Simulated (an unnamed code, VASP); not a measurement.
## Cross-check of CsPbBr3 between VASP and the unnamed code

Wanted: the spread between two codes on one cell, functional and k mesh. The cell is taken from a series of runs on this material, whose earlier steps may have relaxed, scaled, displaced or heated it; both programs get it as it stands.

Method: plane waves, with VASP 6.6.1 beside it; HSE06 form with 10 % exact exchange, screening 0.2078 1/A, in the unnamed code.

## Step 1: Set-up

It takes space group Pm-3m (No. 221, cubic). Conventional cell: a = 5.870 Å, b = 5.870 Å, c = 5.870 Å, α = 90.00°, β = 90.00°, γ = 90.00°. Nearest to Cs lie 12 Br at 4.15 Å. Pb has 6 Br at 2.94 Å nearest. Br has 2 Pb at 2.94 Å and 4 Cs at 4.15 Å nearest. Farther neighbours and most contacts between anions are not listed.

As a file:

```xyz
5
Lattice="5.8700 0.0000 0.0000 0.0000 5.8700 0.0000 0.0000 0.0000 5.8700" Properties=species:S:1:pos:R:3 pbc="T T T"
Cs    0.0000    0.0000    0.0000
Pb    2.9350    2.9350    2.9350
Br    0.0000    2.9350    2.9350
Br    2.9350    0.0000    2.9350
Br    2.9350    2.9350    0.0000
```

## Step 2: VASP: G0W0 gap, HSE06 form with 10 % exact exchange, screening 0.2078 1/A

Quasiparticle shifts depend on high empty states and on the cores, so they are the hardest test of two PAW sets.

Lines of VASP's logs that name or quote its potential files are left out.

The run reads the wave functions of an earlier VASP run, which isn't shown here.

The input, INCAR:

```
SYSTEM = CsPbBr3
PREC = Accurate
ENCUT = 300
ISMEAR = 0
SIGMA = 0.01
LREAL = .FALSE.
LHFCALC = .TRUE.
AEXX = 0.25
GGA = PE
HFSCREEN = 0.2
LASPH = .TRUE.
NBANDS = 866
PRECFOCK = Fast
ALGO = EVGW0
NELMGW = 1
ENCUTGW = 150
NOMEGA = 64
NBANDSGW = 31
LWAVE = .FALSE.
LCHARG = .FALSE.
```

The input, POSCAR:

```
CsPbBr3
1.0
    5.8700000000      0.0000000000      0.0000000000
    0.0000000000      5.8700000000      0.0000000000
    0.0000000000      0.0000000000      5.8700000000
Cs Pb Br
1 1 3
Direct
    0.0000000000      0.0000000000      0.0000000000
    0.5000000000      0.5000000000      0.5000000000
    0.0000000000      0.5000000000      0.5000000000
    0.5000000000      0.0000000000      0.5000000000
    0.5000000000      0.5000000000      0.0000000000
```

The input, KPOINTS:

```
Automatic mesh
0
Gamma
2 2 2
0 0 0
```

PAW data sets: Cs_sv_GW, Pb_d_GW and Br_GW (PBE family, release 64).

The run is started by

```
> export OMP_NUM_THREADS=4
> mpirun -np 1 vasp_std
```

Numbers of over 12 decimals in the logs are rounded to 6 here.

The program printed:

```text
[banner, memory and clock lines left out]
running    1 mpi-ranks, on    1 nodes
 distrk:  each k-point on    1 cores,    1 groups
 distr:  one band on    1 cores,    1 groups
 Offloading initialized ...    1 GPUs detected
 POSCAR found type information on POSCAR CsPbBr
 POSCAR found :  3 types and       5 ions
|                                                                             |
|           W    W    AA    RRRRR   N    N  II  N    N   GGGG   !!!           |
|           W    W   A  A   R    R  NN   N  II  NN   N  G    G  !!!           |
|           W    W  A    A  R    R  N N  N  II  N N  N  G       !!!           |
|           W WW W  AAAAAA  RRRRR   N  N N  II  N  N N  G  GGG   !            |
|           WW  WW  A    A  R   R   N   NN  II  N   NN  G    G                |
|           W    W  A    A  R    R  N    N  II  N    N   GGGG   !!!           |
|                                                                             |
|     The default for ENCUTGWSOFT is different in this version of VASP.       |
|     please manually set ENCUTGWSOFT =150 in the INCAR file.                 |
|                                                                             |

 LDA part: xc-table for (Slater+PW92), standard interpolation
 found WAVECAR, reading the header
 POSCAR, INCAR and KPOINTS ok, starting setup
 FFT: planning ... GRIDC
 FFT: planning ... GRID_SOFT
 FFT: planning ... GRID
 reading WAVECAR
 the WAVECAR file was read successfully
 initial charge from wavefunction

 The Fermi energy was updated, please check that it is located mid-gap
 values below the HOMO (VB) or above the LUMO (CB) will cause erroneous energies
 E-fermi :   1.7083

 calculate exact exchange contribution
 the WAVEDER file was read successfully
|                                                                             |
|           W    W    AA    RRRRR   N    N  II  N    N   GGGG   !!!           |
|           W    W   A  A   R    R  NN   N  II  NN   N  G    G  !!!           |
|           W    W  A    A  R    R  N N  N  II  N N  N  G       !!!           |
|           W WW W  AAAAAA  RRRRR   N  N N  II  N  N N  G  GGG   !            |
|           WW  WW  A    A  R   R   N   NN  II  N   NN  G    G                |
|           W    W  A    A  R    R  N    N  II  N    N   GGGG   !!!           |
|                                                                             |
|     Automatic setting of frequency mesh for GW failed. Frequency mesh       |
|     properly not suitable for determining QP energies. Consider             |
|     increasing number of kpoints.                                           |
|                                                                             |

energies w=
    0.000    0.000    1.588    0.000    3.173    0.000    4.752    0.000
    6.320    0.000    7.876    0.000    9.418    0.000   10.942    0.000
   12.448    0.000   13.936    0.000   15.403    0.000   16.850    0.000
   18.279    0.000   19.688    0.000   21.080    0.000   22.455    0.000
   23.816    0.000   25.164    0.000   26.501    0.000   27.829    0.000
   29.151    0.000   30.469    0.000   31.785    0.000   33.103    0.000
   34.426    0.000   35.756    0.000   37.096    0.000   38.451    0.000
   39.823    0.000   41.217    0.000   42.637    0.000   44.088    0.000
   45.575    0.000   47.102    0.000   48.676    0.000   50.305    0.000
   51.994    0.000   53.753    0.000   55.591    0.000   57.518    0.000
   59.547    0.000   61.693    0.000   63.969    0.000   66.396    0.000
   68.996    0.000   71.795    0.000   74.822    0.000   78.116    0.000
   81.719    0.000   85.687    0.000   90.085    0.000   94.997    0.000
  100.526    0.000  106.806    0.000  114.008    0.000  122.360    0.000
  132.167    0.000  143.853    0.000  158.014    0.000  175.528    0.000
  197.736    0.000  226.790    0.000  266.389    0.000  323.458    0.000
 responsefunction array rank=     852
 LDA part: xc-table for (Slater+PW92), standard interpolation

 allocating  64 responsefunctions rank=   852
 shmem allocating  64 responsefunctions rank=   852
 response function shared by NCSHMEM nodes    1
 Doing            64  frequencies on each core in blocks of            64
NQ=   1    0.0000    0.0000    0.0000,
|.........|.........|.........|.........|.........|.........|.........|.........
 performed        524000 updates of chi_q(r,r)
 total number of BLAS operations       3013.07 Gflops
NQ=   2    0.5000    0.0000    0.0000,
|.........|.........|.........|.........|.........|.........|.........|.........
 performed       1263000 updates of chi_q(r,r)
 total number of BLAS operations       7309.03 Gflops
NQ=   3    0.5000    0.5000    0.0000,
|.........|.........|.........|.........|.........|.........|.........|.........
 performed       2002000 updates of chi_q(r,r)
 total number of BLAS operations      11484.83 Gflops
NQ=   4    0.5000    0.5000    0.5000,
|.........|.........|.........|.........|.........|.........|.........|.........
 performed       2526000 updates of chi_q(r,r)
 total number of BLAS operations      14448.30 Gflops
 resolving degeneracies of screened two electron integrals

 calculate QP shifts <psi_nk| G(iteration)W_0 |psi_nk>: iteration 1
 entering main loop
```

OUTCAR, selected parts (step 2):

```text
ion  position               nearest neighbor table
   1  0.000  0.000  0.000-
   2  0.500  0.500  0.500-   3 2.94   4 2.94   5 2.94   5 2.94   4 2.94   3 2.94
   3  0.000  0.500  0.500-   2 2.94   2 2.94
   4  0.500  0.000  0.500-   2 2.94   2 2.94
   5  0.500  0.500  0.000-   2 2.94   2 2.94

  LATTYP: Found a simple cubic cell.
 ALAT       =     5.8700000000

 Subroutine GETGRP returns: Found 48 space group operations
 (whereof 48 operations were pure point group operations)

The static configuration has the point symmetry O_h .

 Found      4 irreducible k-points:

   k-points           NKPTS =      4   k-points in BZ     NKDIM =      8   number of bands    NBANDS=    866

   dimension x,y,z NGX =    36 NGY =   36 NGZ =   36
   dimension x,y,z NGXF=    72 NGYF=   72 NGZF=   72

   ENCUT  =  300.0 eV  22.05 Ry    4.70 a.u.   8.29  8.29  8.29*2*pi/ulx,y,z

   NELECT =      46.0000    total number of electrons

  energy-cutoff  :      300.00
  volume of cell :      202.26
      direct lattice vectors                 reciprocal lattice vectors
     5.870000000  0.000000000  0.000000000     0.170357751  0.000000000  0.000000000
     0.000000000  5.870000000  0.000000000     0.000000000  0.170357751  0.000000000
     0.000000000  0.000000000  5.870000000     0.000000000  0.000000000  0.170357751

 k-points in reciprocal lattice and weights: Automatic mesh
   0.00000000  0.00000000  0.00000000       0.125
   0.50000000  0.00000000  0.00000000       0.375
   0.50000000  0.50000000  0.00000000       0.375
   0.50000000  0.50000000  0.50000000       0.125

 E-fermi :   1.7083

 QP shifts <psi_nk| G(iteration)W_0 |psi_nk>: iteration 1
 for sc-GW calculations column KS-energies equals QP-energies in previous step
 and V_xc(KS)=  KS-energies - (<T + V_ion + V_H > + <T+V_H+V_ion>^1  + <V_x>^1)
 k-point   1 :       0.0000    0.0000    0.0000
  band No.  KS-energies  QP-energies   sigma(KS)   V_xc(KS)     V^pw_x(r,r')   Z            occupation Imag(sigma)
    ...
     20      -1.9352      -2.9605     -14.4354     -13.1737     -16.2931       0.8126       2.0000       0.5566
     21      -1.7879      -2.7624     -14.6405     -13.4420     -16.4366       0.8131       2.0000       0.5419
     22      -1.7879      -2.7624     -14.6405     -13.4420     -16.4366       0.8131       2.0000       0.5419
     23      -1.7879      -2.7624     -14.6405     -13.4420     -16.4366       0.8131       2.0000       0.5419
     24       4.3938       4.6235      -5.5037      -5.7691      -2.4617       0.8656       0.0000      -0.4358
     25       5.5000       5.8379      -5.4867      -5.8770      -2.5228       0.8659       0.0000      -0.4384
     26       5.5000       5.8379      -5.4867      -5.8770      -2.5228       0.8659       0.0000      -0.4384
     27       6.2727       6.6776      -6.2768      -6.7480      -3.1325       0.8594       0.0000      -0.4570
    ...

 k-point   2 :       0.5000    0.0000    0.0000
  band No.  KS-energies  QP-energies   sigma(KS)   V_xc(KS)     V^pw_x(r,r')   Z            occupation Imag(sigma)
    ...
     20      -2.0595      -3.0932     -14.1625     -12.8927     -16.0043       0.8141       2.0000       0.5570
     21      -1.9079      -2.9079     -14.4561     -13.2269     -16.2782       0.8135       2.0000       0.5499
     22      -1.9079      -2.9079     -14.4561     -13.2269     -16.2782       0.8135       2.0000       0.5499
     23      -1.0501      -2.1243     -15.0428     -13.7309     -16.3328       0.8188       2.0000       0.4641
     24       3.9194       4.1201      -9.5335      -9.7722      -6.2247       0.8408       0.0000      -0.4750
     25       5.8938       6.2390      -6.1474      -6.5484      -3.0462       0.8609       0.0000      -0.4581
     26       6.4600       6.6873      -5.7114      -5.9751      -2.5859       0.8616       0.0000      -0.4707
     27       6.5826       7.0360      -6.1946      -6.7211      -3.1370       0.8611       0.0000      -0.4615
    ...

 k-point   3 :       0.5000    0.5000    0.0000
  band No.  KS-energies  QP-energies   sigma(KS)   V_xc(KS)     V^pw_x(r,r')   Z            occupation Imag(sigma)
    ...
     20      -2.1697      -3.2264     -14.1429     -12.8438     -16.0118       0.8133       2.0000       0.5650
     21      -2.0463      -3.0652     -15.0137     -13.7620     -16.8101       0.8141       2.0000       0.5440
     22      -1.4130      -2.3903     -14.8170     -13.6122     -16.5864       0.8112       2.0000       0.5273
     23      -0.2088      -1.3148     -15.0752     -13.7360     -16.0360       0.8259       2.0000       0.4127
     24       3.4025       3.5968      -9.1773      -9.4079      -5.9504       0.8431       0.0000      -0.4529
     25       3.4025       3.5968      -9.1773      -9.4079      -5.9504       0.8431       0.0000      -0.4529
     26       6.3409       6.6377      -9.5434      -9.8968      -6.0752       0.8398       0.0000      -0.5446
     27       6.6793       7.2287      -6.3383      -6.9778      -3.1397       0.8591       0.0000      -0.4711
    ...

 k-point   4 :       0.5000    0.5000    0.5000
  band No.  KS-energies  QP-energies   sigma(KS)   V_xc(KS)     V^pw_x(r,r')   Z            occupation Imag(sigma)
    ...
     20      -1.4017      -2.3788     -14.8417     -13.6375     -16.6131       0.8114       2.0000       0.5274
     21      -1.4017      -2.3788     -14.8417     -13.6375     -16.6131       0.8114       2.0000       0.5274
     22      -1.4017      -2.3788     -14.8417     -13.6375     -16.6131       0.8114       2.0000       0.5274
     23       0.5881      -0.5358     -15.1862     -13.8292     -15.8854       0.8282       2.0000       0.3743
     24       2.8285       3.0151      -8.6501      -8.8704      -5.4867       0.8469       0.0000      -0.4366
     25       2.8285       3.0151      -8.6501      -8.8704      -5.4867       0.8469       0.0000      -0.4366
     26       2.8285       3.0151      -8.6501      -8.8704      -5.4867       0.8469       0.0000      -0.4366
     27       5.9235       6.2470      -5.5670      -5.9419      -2.4450       0.8628       0.0000      -0.4511
    ...
```

The k-mesh is coarse for exact exchange; levels may shift by about 0.1 eV on a finer one. The PAW data sets were made with PBE, which is usual practice but a small mismatch for other functionals.

## Correction: the share of exact exchange, and the frequency grid

The two programs did not start from the same functional. The comparison was meant to have 10 % exact exchange, as the headings say and as the unnamed code was given, but the INCAR of VASP's run of step 2 has AEXX = 0.25. That is a valid input, so VASP had no reason to object, and the first comparison says nothing about the programs. The ground state, the empty bands and the GW step all have to be run again with the right share.

The frequency grid needs mending too. The log has this warning:

```text
 -----------------------------------------------------------------------------
|                                                                             |
|           W    W    AA    RRRRR   N    N  II  N    N   GGGG   !!!           |
|           W    W   A  A   R    R  NN   N  II  NN   N  G    G  !!!           |
|           W    W  A    A  R    R  N N  N  II  N N  N  G       !!!           |
|           W WW W  AAAAAA  RRRRR   N  N N  II  N  N N  G  GGG   !            |
|           WW  WW  A    A  R   R   N   NN  II  N   NN  G    G                |
|           W    W  A    A  R    R  N    N  II  N    N   GGGG   !!!           |
|                                                                             |
|     Automatic setting of frequency mesh for GW failed. Frequency mesh       |
|     properly not suitable for determining QP energies. Consider             |
|     increasing number of kpoints.                                           |
|                                                                             |
 -----------------------------------------------------------------------------
```

The input set NOMEGA = 64 and nothing else about the grid, which reaches 323 eV with a spacing of 1.52 eV near 10 eV. Its first step, 1.59 eV, is too large beside a starting gap of 2.24 eV. The warning suggests more k points, but the grid itself can be refined on the same mesh. Unless CSHIFT is set, fewer frequencies also mean a wider broadening of the response, and a wide broadening shifts the quasiparticle levels.

The cure is more frequencies, with the end of the grid's dense part (OMEGAMAX) set by hand. CSHIFT is fixed as well, or the broadening would change with every grid. After a fresh ground state and empty bands, the GW step runs with these changes:

```diff
-AEXX = 0.25
+AEXX = 0.1
-HFSCREEN = 0.2
+HFSCREEN = 0.2078
-NBANDS = 866
+NBANDS = 867
-NOMEGA = 64
+NOMEGA = 384
+MAXMEM = 1400
+OMEGAMAX = 30
+CSHIFT = 0.2
```

MAXMEM only caps each rank's memory. NBANDS is rounded up to a multiple of the ranks. Started by `mpirun -np 17 vasp_std`, it gives these band edges in OUTCAR:

```text
 k-point   4 :       0.5000    0.5000    0.5000
  band No.  KS-energies  QP-energies   sigma(KS)   V_xc(KS)     V^pw_x(r,r')   Z            occupation Imag(sigma)
    ...
     23       0.9054      -0.1541     -14.8387     -13.4434     -15.8849       0.7593       2.0000       0.0360
     24       2.6633       2.5311      -9.2298      -9.0584      -5.6113       0.7708       0.0000      -0.0486
```

One finer run alone wouldn't show convergence, so it is part of a series:

| run | NOMEGA | OMEGAMAX (eV) | CSHIFT (eV) | spacing near 10 eV (eV) | grid warning | gap (eV) |
| --- | --- | --- | --- | --- | --- | --- |
| first run | 64 | default | default | 1.52 | yes | 3.551 |
| with AEXX mended | 64 | default | default | 1.47 | yes | 3.299 |
| test | 192 | 30 | 0.4 | 0.30 | no | 2.711 |
| test | 192 | 30 | 0.2 | 0.30 | no | 2.694 |
| rerun | 384 | 30 | 0.2 | 0.15 | no | 2.685 |

Doubling the grid from 192 to 384 points moves the gap by 9 meV, and the warning is gone. Halving the broadening from 0.4 to 0.2 eV moves it by 17 meV. So the frequency integration is now good to about 0.03 eV. The first run was on 1 × NVIDIA H100 80GB HBM3 (shared with other runs) with 1 MPI rank × 4 threads of AMD EPYC 7R13 (Zen 3), shared host. The new runs used another build of VASP 6.6.1, on 17 MPI ranks of AMD EPYC (Zen 3) in a virtual machine, shared host.

The quasiparticle gap on this mesh is 2.69 eV, not 3.55 eV: the first set-up put it 0.87 eV (32 %) too high. The reruns keep the bands, response cutoff and k mesh of the first, so they say nothing about convergence in those.

(Part 1 of 2 ends here.)

[Lines on the potential files, build, host, timing and source positions are cut from VASP's logs without a mark.]

[Logs are printed without paths, hosts, clocks, repeated set-up lines and the standing remarks that a program may print on its own settings, such as how far it seeks lower states.]

[Hosts, paths, dates, database ids (printed as entryN), source tags and the programs' standing remarks are cut or masked in the printed files.]

[VASP runs that did not converge can be left out without a line of their own.]
